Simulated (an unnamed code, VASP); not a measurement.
# Cross-check of BAs between VASP and the unnamed code, part 2 of 2

Aim: how closely do two programs agree when they are given the same cell, functional and k mesh? The cell is taken from a series of runs on this material, whose earlier steps may have relaxed, scaled, displaced or heated it; both programs get it as it stands.

VASP 6.6.1 and the unnamed code.

So far: The structure; VASP: G0W0 gap, LDA.

### 3. The unnamed code: G0W0 gap, LDA

Level of this step: the unnamed code beside VASP: G0W0 on Kohn-Sham DFT, plane waves, LDA (unnamed code).

The unnamed code runs on its default PAW (the set named soft_2) files.

The same cell, functional (in two slightly different forms) and mesh now go to the unnamed code, which takes its cutoff from its data sets.

The input, input.yaml:

```yaml
crystal:
  lattice:
    - [-1.6720353045, -2.3646149982, 1.6935142642]
    - [1.6720353045, -2.3646149982, 1.6935142642]
    - [0.0, 3.6e-09, 3.3870285233]
  atoms:
    - { symbol: B, position: [-0.0005843916, -0.0005843916, 0.0005843916] }
    - { symbol: As, position: [0.7505843916, 0.7505843916, 0.7494156084] }
kpoints:
  mp_grid: { grid: [6, 6, 6] }
hamiltonian:
  xc: lda
scf:
  occupations: { method: fixed }
gw:
  n_empty_bands: 111
  ecut_chi: 150.0
  qp_bands: [v3, c3]
  screening: { model: contour_deformation }
```

Command:

```bash
> dft run input.yaml --threads 8 --pin off --max-ram 18432MiB --backend cpu --events-out ev --progress --plain --runs-dir out
```

Numbers of over 12 decimals in the logs are rounded to 6 here.

What it wrote:

```text
Engine: dft, aarch64-unknown-linux-gnu
Pseudopotentials: kind: paw
Pseudopotential: B, paw, valence charge 3, recommended cutoff 420 eV (normal), B.paw
Pseudopotential: As, paw, valence charge 15, recommended cutoff 420 eV (normal), As.paw
Functional definition: SPW92
  exchange = slater_x
  correlation = pw_c
Crystal: 2 atoms, lattice volume = 26.783 Å³
Basis set: ecut = 420 eV, 531 PW (Γ)
Bands: 13, of which v1, the nominal top of the filled ones, is band 9 counted from 1 (8 counted from 0)
Symmetry: 4 space group operations
Space group: Imm2 (ITA 44), of the structure as read, at distance tolerance 3.0e-5 Å
k-points: 46 of 216 (time reversal used)
Non-local potential: B, projectors of the file, l = 0: 2, l = 1: 2, l = 2: 1
Non-local potential: As, projectors of the file, l = 0: 2, l = 1: 2, l = 2: 3, l = 3: 1
PAW form: soft (Blöchl's): semilocal exchange-correlation on the pseudo side does not see the compensation charge
PAW frozen core: B, regenerated for the run's functional, and the local potential with it (the file was generated under x = pbe(κ = 0.804, μ = 0.219515), c = pbe(β = 0.066725))
PAW frozen core: As, regenerated for the run's functional, and the local potential with it (the file was generated under x = pbe(κ = 0.804, μ = 0.219515), c = pbe(β = 0.066725))
PAW one-centre angular grid: B, 110 points (default); XC on 64 Gauss nodes
PAW one-centre angular grid: As, 590 points (default); XC on 64 Gauss nodes
Initial density: superposition of atomic densities (neutral atoms: chi_scale 0, normalization atom), corrected by the library's trained network
Initial wavefunctions: pseudopotential atomic-orbital guess
Functional: x = slater, c = lda
SCF iter   1: F=—  HF=-4923.510501 eV  |F-HF|=—  |Δ(HF+E_count)|=         —  Δρ=7.11e-3  dr2=1.34e-2  ethr=1.77e-3  ⟨swp⟩=4.4  Hψ=3000  notcnv=0  defer=65
preconditioner: auto → none  [insulator: Δε(μ)=1.114 eV  Ē_g=12.490 eV  n_scr=8 (ndim 8)  ℏωp=20.3 eV  f_vac=0.000  ε∞_Penn≈3.6]
SCF iter   2: F=—  HF=-4923.506152 eV  |F-HF|=—  |Δ(HF+E_count)|=   4.35e-3  Δρ=2.14e-3  dr2=7.03e-4  ethr=7.46e-5  ⟨swp⟩=2.0  Hψ=1091  notcnv=0  defer=90
SCF iter   3: F=—  HF=-4923.505813 eV  |F-HF|=—  |Δ(HF+E_count)|=   3.39e-4  Δρ=1.03e-3  dr2=1.22e-4  ethr=3.90e-6  ⟨swp⟩=2.0  Hψ=1105  notcnv=0  defer=91
SCF iter   4: F=—  HF=-4923.505787 eV  |F-HF|=—  |Δ(HF+E_count)|=   2.59e-5  Δρ=3.91e-4  dr2=1.59e-5  ethr=6.77e-7  ⟨swp⟩=1.0  Hψ=598  notcnv=0  defer=27
SCF iter   5: F=—  HF=-4923.505783 eV  |F-HF|=—  |Δ(HF+E_count)|=   4.49e-6  Δρ=7.31e-5  dr2=5.75e-7  ethr=8.85e-8  ⟨swp⟩=2.1  Hψ=976  notcnv=0
SCF iter   6: F=-4923.505783 eV  HF=-4923.505783 eV  |F-HF|=1.00e-10  |Δ(HF+E_count)|=   5.44e-8  Δρ=7.08e-6  dr2=4.57e-9  ethr=5.56e-10  ⟨swp⟩=3.8  Hψ=2037  notcnv=0
SCF 1 converged in 6 iterations: F = -4923.505783 eV  dr2 = 4.57e-9
  greatest PAW one-centre occupation: 0.999 electrons in one spin orbital (limit 2), on the As atom at site 1 (counted from 0), in its partial waves of l = 2
NSCF: frozen V_eff on 46 k-points
G₀W₀ screening: q 1/46
[... further progress lines ...]
NSCF: frozen V_eff on 1 k-points
NSCF: frozen V_eff on 1 k-points
[...]
SCF converged after 6 iterations
Free energy (F): -4923.505783 eV
Harris-Foulkes:  -4923.505783 eV  (|F-HF|=1.00e-10)
Internal energy: -4923.505783 eV  (E = F + TS)
E sigma→0 (E₀):  -4923.505783 eV
Fermi energy:    11.164365 eV
--- Per-component energies (eV) ---
  E_band       = -211.918852
  E_kinetic    = 153.489202
  E_local      = -1687.944672  (includes V_loc(G=0)·N_el)
  E_nonlocal   = -651.974216
  E_hartree    = 935.817724
  E_xc         = -111.358062
  E_vxc        = -118.278167  (∫ρ·V_xc dr)
  E_paw        = -1827.867052  (= ΣΔE_a)
  E_vpaw       = 221.153894  (= ΣTr[D̂ρ^β])
  E_aug_tail   = 0.000008  (compensation charges beyond the density's cutoff)
  E_ewald      = -1735.789778
  E_core_change = 2.121064  (= ΣΔE_core)
  E_smearing   = -0.000000  (= −TS)
  E_closure    = 0.000000  (closes the sum)
  Σ components = -4923.505783   (vs F -4923.505783, Δ=0.00e0)
--- Band table (eV; the first three rows and the last of 46) ---
  k-point 0: bands = [... 5 lower, -4.4271, 11.0545, 11.1563, 11.1644, 14.3140, 14.3554, 14.5116, 16.0104]
  k-point 1: bands = [... 5 lower, -3.9736, 8.0923, 10.4579, 10.4672, 14.5227, 15.2445, 15.3812, 17.8478]
  k-point 2: bands = [... 5 lower, -2.7073, 4.2921, 9.6157, 9.6438, 14.1423, 15.9604, 16.0101, 19.7632]
  k-point 45: bands = [... 5 lower, -0.1858, 2.6491, 6.8432, 7.0412, 12.2948, 12.5841, 22.5169, 22.5839]
[...]
28     9      7.8748   -16.5513     1.9153   -14.1530  0.7751     7.3892     7.3917  root
    28    10     14.8051    -8.2013    -4.8201   -13.4971  0.7884    15.2831    15.2808  root
    28    11     16.2654    -7.0986    -5.2782   -12.8239  0.7825    16.7148    16.7125  root
    28    12     17.0243    -8.5022    -5.4152   -14.4028  0.7714    17.5126    17.5097  root
    29     7      2.8753   -18.5395     4.3886   -13.5736  0.7164     2.2966     2.2981  root
    29     8      7.4501   -17.0874     2.1292   -14.4539  0.7684     6.9429     6.9458  root
    29     9      8.3833   -16.7597     1.7883   -14.5017  0.7794     7.9114     7.9136  root
    29    10     13.9999    -8.2803    -4.5927   -13.2964  0.7962    14.4248    14.4232  root
    29    11     16.7251    -8.4159    -5.4543   -14.3892  0.7707    17.2472    17.2441  root
    29    12     17.4529    -7.9159    -5.5293   -13.9811  0.7702    17.9920    17.9888  root
    30     7      4.3568   -19.1451     3.7520   -14.8118  0.7279     3.7717     3.7755  root
    30     8      6.1684   -16.7021     2.6085   -13.5595  0.7550     5.6306     5.6344  root
    30     9      7.8553   -16.5107     1.9221   -14.1056  0.7749     7.3697     7.3723  root
    30    10     14.9270    -8.1949    -4.8464   -13.5212  0.7878    15.4093    15.4068  root
    30    11     16.3306    -7.0782    -5.2887   -12.8134  0.7822    16.7792    16.7771  root
    30    12     17.1091    -8.5702    -5.4493   -14.5100  0.7701    17.6024    17.5996  root
    31     7      2.9520   -19.5318     4.6738   -14.1776  0.7150     2.2669     2.2716  root
    31     8      5.8897   -16.6179     2.6881   -13.3908  0.7526     5.3467     5.3508  root
    31     9      6.0857   -16.4580     2.6084   -13.3255  0.7549     5.5579     5.5616  root
    31    10     14.8980    -7.6741    -4.7974   -12.8249  0.7898    15.2526    15.2513  root
    31    11     15.0775    -7.8643    -4.9554   -13.3192  0.7910    15.5797    15.5770  root
    31    12     19.6425    -7.5790    -6.4294   -14.5256  0.7506    20.1611    20.1597  root
    32     7      3.0708   -19.0223     4.4543   -13.9367  0.7173     2.4363     2.4396  root
    32     8      5.6136   -17.0344     2.8854   -13.6024  0.7483     5.0632     5.0670  root
[...]
44    11     18.4538    -6.8354    -6.4426   -13.8865  0.7443    19.0641    19.0624  root
    44    12     19.2721    -7.6453    -6.4374   -14.6732  0.7467    19.8649    19.8626  root
    45     7      2.6491   -19.3597     4.7627   -13.9350  0.7117     1.9818     1.9871  root
    45     8      6.8432   -16.9353     2.3913   -14.0144  0.7640     6.3097     6.3136  root
    45     9      7.0412   -16.9777     2.3620   -14.0878  0.7657     6.5096     6.5134  root
    45    10     12.2948    -7.7966    -4.1861   -12.3090  0.8073    12.6219    12.6212  root
    45    11     12.5841    -7.9445    -4.1940   -12.4193  0.8061    12.8654    12.8648  root
    45    12     22.5169    -7.4794    -7.6804   -15.8099  0.7269    23.1723    23.1670  root
```

Wall time 94 s (8 threads of Arm Neoverse V2, shared host); peak memory 0.6 GiB.

### 4. Comparison

Known differences besides the potentials themselves: the two LDA forms differ slightly; fixed occupations in the unnamed code, narrow Gaussian smearing in VASP; the data sets hold 18 valence electrons in the unnamed code (on its default PAW (the set named soft_2) files) and 8 in VASP; the cutoff is 420 eV in the unnamed code and 340 eV in VASP; VASP's log shows a relativistic correction to its local exchange, the unnamed code's none; the unnamed code integrates over frequency by contour deformation, VASP on a grid of NOMEGA points. Total energies have different zeros and are not compared.

Both answers:

| quantity | unnamed code | VASP | difference |
| --- | --- | --- | --- |
| G0W0 gap on the mesh (eV) | 1.78 | 1.74 | +0.03 |
| Kohn-Sham gap under it (eV) | 1.12 | 1.11 | +0.01 |

### 5. Results

* difference in G0W0 gap on the mesh (G0W0 gap, LDA): 0.034 eV

The difference in G0W0 gap on the mesh is 0.034 eV (G0W0 gap, LDA). The data sets hold unlike numbers of valence electrons (18 in the unnamed code and 8 in VASP), so part of the differences comes from the potentials. Such differences can come from data sets, numerical settings and the points named under the comparisons, not from the functional's error against experiment.

[Lines on the potential files, build, host, timing and source positions are cut from VASP's logs without a mark.]

[Logs are printed without paths, hosts, clocks, repeated set-up lines and the standing remarks that a program may print on its own settings, such as how far it seeks lower states.]

[Hosts, paths, dates, database ids (printed as entryN), source tags and the programs' standing remarks are cut or masked in the printed files.]
